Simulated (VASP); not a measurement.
# Fe (P6_3/mmc) in VASP: further runs, part 2 of 2

VASP 6.6.1. The steps go on from the part before.

### Step 3. Relaxation of shape and atoms at fixed volume, PBEsol (9.23 Å³/atom)

This run uses another cell than the first one, of 9.23 Å³/atom.

Contents of INCAR:

```
SYSTEM = Fe
PREC = Accurate ; ENCUT = 600
EDIFF = 1E-7 ; ISMEAR = 0
SIGMA = 0.1 ; LREAL = .False.
LASPH = .True. ; NELM = 120
ALGO = Normal ; ISIF = 4
LWAVE = .False. ; LCHARG = .False.
GGA = PS ; IBRION = 2
NSW = 50 ; EDIFFG = -0.01
GGA_COMPAT = .False. ; NELMIN = 4
```

Contents of KPOINTS:

```
Automatic mesh
0
Gamma
  21 21 6
  0 0 0
```

Contents of POSCAR:

```
Fe
1.0
    2.3789689148      0.0000000003      0.0000000000
   -1.1894844577      2.0602475149      0.0000000000
    0.0000000000      0.0000000000      7.5288782818
Fe
4
Direct
    0.3333333333      0.6666666667      0.1250000000
    0.6666666667      0.3333333333      0.3750000000
    0.3333333333      0.6666666667      0.6250000000
    0.6666666667      0.3333333333      0.8750000000
```

Potentials or basis: VASP PAW PBE potentials, release 64 (Fe).

The run is started by

```bash
$ cat potpaw_PBE.64/Fe/POTCAR > POTCAR
$ mpirun -np 1 vasp_std > vasp.out
```

OUTCAR:

```text
SYSTEM = Fe
   PREC = Accurate
   ENCUT = 600
   EDIFF = 1E-7
   ISMEAR = 0
   LREAL = .False.
   LASPH = .True.
   NELM = 120
   ISIF = 4
   GGA = PS
   IBRION = 2
   NSW = 50
   EDIFFG = -0.01
   NELMIN = 4

 ion  position               nearest neighbor table
   1  0.333  0.667  0.125-   2 2.33   4 2.33   2 2.33   4 2.33   2 2.33   4 2.33
   2  0.667  0.333  0.375-   1 2.33   3 2.33   1 2.33   3 2.33   1 2.33   3 2.33
   3  0.333  0.667  0.625-   2 2.33   4 2.33   2 2.33   4 2.33   2 2.33   4 2.33
   4  0.667  0.333  0.875-   1 2.33   3 2.33   1 2.33   3 2.33   1 2.33   3 2.33

  LATTYP: Found a hexagonal cell.
 ALAT       =     2.3789689148
 C/A-ratio  =     3.1647653044

  Lattice vectors:

 A1 = (   2.3789689148,   0.0000000003,   0.0000000000)
 A2 = (  -1.1894844577,   2.0602475149,   0.0000000000)
 A3 = (   0.0000000000,   0.0000000000,   7.5288782818)

Analysis of symmetry for initial positions (statically):
=====================================================================
 Subroutine PRICEL returns following result:

  LATTYP: Found a hexagonal cell.
 ALAT       =     2.3789689148
 C/A-ratio  =     1.5823826522

  Lattice vectors:

 A1 = (   2.3789689148,   0.0000000003,   0.0000000000)
 A2 = (  -1.1894844577,   2.0602475149,   0.0000000000)
 A3 = (   0.0000000000,   0.0000000000,   3.7644391409)

   2 primitive cells build up your supercell.

 Routine SETGRP: Setting up the symmetry group for a
 hexagonal supercell.

 Subroutine GETGRP returns: Found 24 space group operations
 (whereof 12 operations were pure point group operations)
 out of a pool of 24 trial point group operations.

The static configuration has the point symmetry D_3d.
 The point group associated with its full space group is D_6h.

[... 139 lines left out ...]
   ISMEAR =     0;   SIGMA  =   0.10  broadening in eV -4-tet -1-fermi 0-gaus
   EFERMI_NEDOS =   21; number of points for ismear=-14 and -15
   IALGO  =     38    algorithm
   IMIX   =      4    mixing-type and parameters
     AMIX     =   0.40;   BMIX     =  1.00
     AMIX_MAG =   1.60;   BMIX_MAG =  1.00
  volume/ion in A,a.u.               =       9.23        62.26
  Fermi-wavevector in a.u.,A,eV,Ry     =   1.561153  2.950151 33.160082  2.437197
  Thomas-Fermi vector in A             =   2.664260
   LORBIT       =      0    0 simple, 1 ext, 2 COOP (PROOUT), +10 PAW based schemes
   GGA     = PS    functional components
   LHFCALC =     F    Hartree Fock is set to
   AEXX    =    0.0000 exact exchange contribution
   IVDW    =     0    specifies the selected vdW correction
   LEPSILON=     F    determine dielectric tensor
   LRPA    =     F    only Hartree local field effects (RPA)
 conjugate gradient relaxation of ions
 non-spin polarized calculation
 Gauss-broadening in eV      SIGMA  =   0.10
  energy-cutoff  :      600.00
  volume of cell :       36.90
 maximum number of plane-waves:      1255
 NGX is ok and might be reduce to    20
   NGX =  9   NGY =  9   NGZ = 31

 number of electron      32.0000009 magnetization

 Free energy of the ion-electron system (eV)
  ---------------------------------------------------
  ext. energy  EPLUGINS =         0.00000000
  ---------------------------------------------------
  free energy    TOTEN  =       -35.59877087 eV

  energy without entropy =      -35.57423715  energy(sigma->0) =      -35.58650401

 E-fermi :   7.9243     XC(G=0): -14.5452

 val. band max:        7.9235891623   @ k =   0.2857   0.1429   0.3333
 cond. band min:       7.9255695074   @ k =   0.0952   0.0952   0.3333
 fundamental gap:      0.0019803451
 Fermi energy:         7.9242980840

 k-point     1 :       0.0000    0.0000    0.0000
  band No.  band energies     occupation
      1      -1.6123      2.00000
      2       0.9688      2.00000
      3       0.9688      2.00000
      4       2.3334      2.00000
      5       5.5410      2.00000
      6       5.5410      2.00000
[... 541 lines left out ...]
     19       8.4239      0.00000
     20       8.4239      0.00000

 [... further k-points ...]

------------------------ aborting loop because EDIFF is reached ----------------------------------------

  FORCE on cell =-STRESS in cart. coord.  units (eV):
  Direction    XX          YY          ZZ          XY          YZ          ZX
  --------------------------------------------------------------------------------------
  -------------------------------------------------------------------------------------
  Total        5.1396999      5.1396999      5.1911331     -0.0000000      0.0000000      0.0000000
  in kB      223.1566845    223.1566845    225.3898230     -0.0000000      0.0000000      0.0000000
  external PRESSURE =     223.9010640 kB  Pullay stress =       0.0000000 kB

 VOLUME and BASIS-vectors are now :
 -----------------------------------------------------------------------------
  energy-cutoff  :      600.00
  volume of cell :       36.90
      direct lattice vectors                 reciprocal lattice vectors
     2.378968915  0.000000000  0.000000000     0.420350175  0.242689287  0.000000000
    -1.189484458  2.060247515  0.000000000    -0.000000000  0.485378574  0.000000000
     0.000000000  0.000000000  7.528878282     0.000000000  0.000000000  0.132821911

 POSITION                                       TOTAL-FORCE (eV/Angst)
 -----------------------------------------------------------------------------------
     -0.00000      1.37350      0.94111         0.000000     -0.000000      0.000000
      1.18948      0.68675      2.82333        -0.000000      0.000000     -0.000000
     -0.00000      1.37350      4.70555         0.000000     -0.000000      0.000000
      1.18948      0.68675      6.58777        -0.000000      0.000000     -0.000000
 -----------------------------------------------------------------------------------
    total drift:                                0.000000      0.000000     -0.000000

  FREE ENERGIE OF THE ION-ELECTRON SYSTEM (eV)
  ---------------------------------------------------
  free  energy   TOTEN  =       -35.5987708658 eV

  energy  without entropy=      -35.5742371455  energy(sigma->0) =      -35.58650401

 reached required accuracy - stopping structural energy minimisation
```

CONTCAR:

```text
Fe
   1.00000000000000
     2.3789689148000002    0.0000000003000000    0.0000000000000000
    -1.1894844577000001    2.0602475148999999    0.0000000000000000
     0.0000000000000000    0.0000000000000000    7.5288782818000000
  Fe
     4
Direct
     0.3333333332999970    0.6666666667000030    0.1250000000000000
     0.6666666667000030    0.3333333332999970    0.3750000000000000
     0.3333333332999970    0.6666666667000030    0.6250000000000000
     0.6666666667000030    0.3333333332999970    0.8750000000000000

  0.00000000E+00  0.00000000E+00  0.00000000E+00
  0.00000000E+00  0.00000000E+00  0.00000000E+00
  0.00000000E+00  0.00000000E+00  0.00000000E+00
  0.00000000E+00  0.00000000E+00  0.00000000E+00
```

Wall time 4.8 min (1 thread of Oxide Virtual Turin-like, shared host); peak memory 0.23 GiB.

Results:

* Free energy: -35.5988 eV
* Pressure after relaxing: 22.4 GPa

Final structure:
```
CELL_PARAMETERS angstrom
2.37897 0.00000 0.00000
-1.18948 2.06025 0.00000
0.00000 0.00000 7.52888
ATOMIC_POSITIONS crystal
Fe 0.33333 0.66667 0.12500
Fe 0.66667 0.33333 0.37500
Fe 0.33333 0.66667 0.62500
Fe 0.66667 0.33333 0.87500
```

Caveat: the highest band isn't always empty, so the run may have too few bands; the PAW data sets were made with another functional, which shifts forces and pressure a little; the run has no spin polarisation. Spin polarisation is off, so any magnetic state and its effect on volume and gap are missing.

### Step 4. Relaxation of shape and atoms at fixed volume, PBEsol (9.52 Å³/atom)

This run uses another cell than the first one, of 9.52 Å³/atom.

Contents of INCAR:

```
SYSTEM = Fe
PREC = Accurate
ENCUT = 600
EDIFF = 1E-7
ISMEAR = 0
SIGMA = 0.1
LREAL = .FALSE.
LASPH = .TRUE.
NELM = 120
ALGO = Normal
ISIF = 4
LWAVE = .FALSE.
LCHARG = .FALSE.
GGA = PS
IBRION = 2
NSW = 50
EDIFFG = -0.01
GGA_COMPAT = .FALSE.
NELMIN = 4
```

Contents of KPOINTS:

```
regular mesh
0
G
  21 21 6
  0 0 0
```

Contents of POSCAR:

```
Fe
1.0
    2.4046376806      0.0000000003      0.0000000000
   -1.2023188406      2.0824773182      0.0000000000
    0.0000000000      0.0000000000      7.6041801101
Fe
4
Direct
    0.3333333333      0.6666666667      0.1250000000
    0.6666666667      0.3333333333      0.3750000000
    0.3333333333      0.6666666667      0.6250000000
    0.6666666667      0.3333333333      0.8750000000
```

The run is started by

```bash
$ cat potpaw_PBE.64/Fe/POTCAR > POTCAR
$ mpirun -np 1 vasp_std > vasp.out
```

Wall time 4.2 min (1 thread of Oxide Virtual Turin-like, shared host); peak memory 0.24 GiB.

Results (log left out):

* Free energy: -35.7168 eV
* Pressure after relaxing: 9.9 GPa

Stress tensor (GPa, compression positive):
```
 9.87  0.00  0.00
 0.00  9.87  0.00
 0.00  0.00 10.08
```

Final structure:
```
Fe
1.0
     2.40464    0.00000    0.00000
    -1.20232    2.08248    0.00000
     0.00000    0.00000    7.60418
Fe
4
Direct
  0.33333 0.66667 0.12500
  0.66667 0.33333 0.37500
  0.33333 0.66667 0.62500
  0.66667 0.33333 0.87500
```

Levels at points of the mesh, in eV from the Fermi level:
```csv
k point,band 11,band 12,band 13,band 14,band 15,band 16,band 17,band 18,band 19,band 20
"(0.00, 0.00, 0.00)",-1.83,-1.83,-1.69,-1.31,-1.31,-0.93,-0.93,0.36,0.36,0.36
"(0.00, 0.00, 0.50)",-1.57,-1.57,-1.57,-1.57,-1.14,-1.14,-0.40,-0.40,-0.40,-0.40
```

Caveat: the highest band isn't always empty, so the run may have too few bands; the PAW data sets were made with another functional, which shifts forces and pressure a little; the run has no spin polarisation. Spin polarisation is off, so any magnetic state and its effect on volume and gap are missing.

### Step 5. Summary

| cell | pressure (GPa) |
| --- | --- |
| relaxed from a = 2.353, b = 2.353, c = 7.452 Å, angles 90.0, 90.0, 120.0°, 4 atoms | 37.1 |
| relaxed from a = 2.379, b = 2.379, c = 7.529 Å, angles 90.0, 90.0, 120.0°, 4 atoms | 22.4 |
| relaxed from a = 2.405, b = 2.405, c = 7.604 Å, angles 90.0, 90.0, 120.0°, 4 atoms | 9.9 |

Alike in all rows: task relaxation of shape and atoms at fixed volume; level PBEsol; potentials or basis VASP PAW PBE potentials, release 64 (Fe); no spin polarisation; k mesh 21 × 21 × 6; cutoff (eV) 600; smearing gaussian 0.1 eV.

Caveats: the highest band isn't always empty, so the run may have too few bands; the PAW data sets were made with another functional, which shifts forces and pressure a little; the run has no spin polarisation.

Absolute energies hang on the potentials; compare differences alone.

Follow-up:

There is a warning in the output of the VASP runs behind these results:

```
Your highest band is occupied at some k-points! Unless you are
performing a calculation for an insulator or semiconductor, without
unoccupied bands, you have included TOO FEW BANDS!! Please increase
the parameter NBANDS in file INCAR to ensure that the highest band
is unoccupied at all k-points. It is always recommended to include
a few unoccupied bands to accelerate the convergence of
molecular-dynamics runs (even for insulators or semiconductors),
since the presence of unoccupied bands improves wavefunction
prediction and helps to suppress 'band-crossings'.
```

With so few bands the highest one wasn't always empty. A run without an empty band can't tell whether further states should be occupied, and if they should, its results are off.

Each run in the table below was done again with the change shown and all else as before. The warning no longer appears.

| run | change | quantity | first run | second run |
| --- | --- | --- | --- | --- |
| step 3: Fe, PBEsol, 21×21×6 mesh, input cell of 9.23 Å³ per atom | NBANDS default → 28 | energy per atom, σ → 0 (eV) | -8.8966 | -8.8966 |
| Fe, PBEsol, 21×21×6 mesh, input cell of 8.93 Å³ per atom; its input isn't in this part, but step 5 uses its results | NBANDS default → 28 | energy per atom, σ → 0 (eV) | -8.8423 | -8.8423 |
| step 4: Fe, PBEsol, 21×21×6 mesh, input cell of 9.52 Å³ per atom | NBANDS default → 28 | energy per atom, σ → 0 (eV) | -8.9260 | -8.9260 |

The values in the table hardly move, which could only be known by checking.

All runs used VASP 6.6.1, the later ones in a build with local bug fixes. The second runs took 78 s to 138 s each on one core of an Intel Xeon, on a shared host.
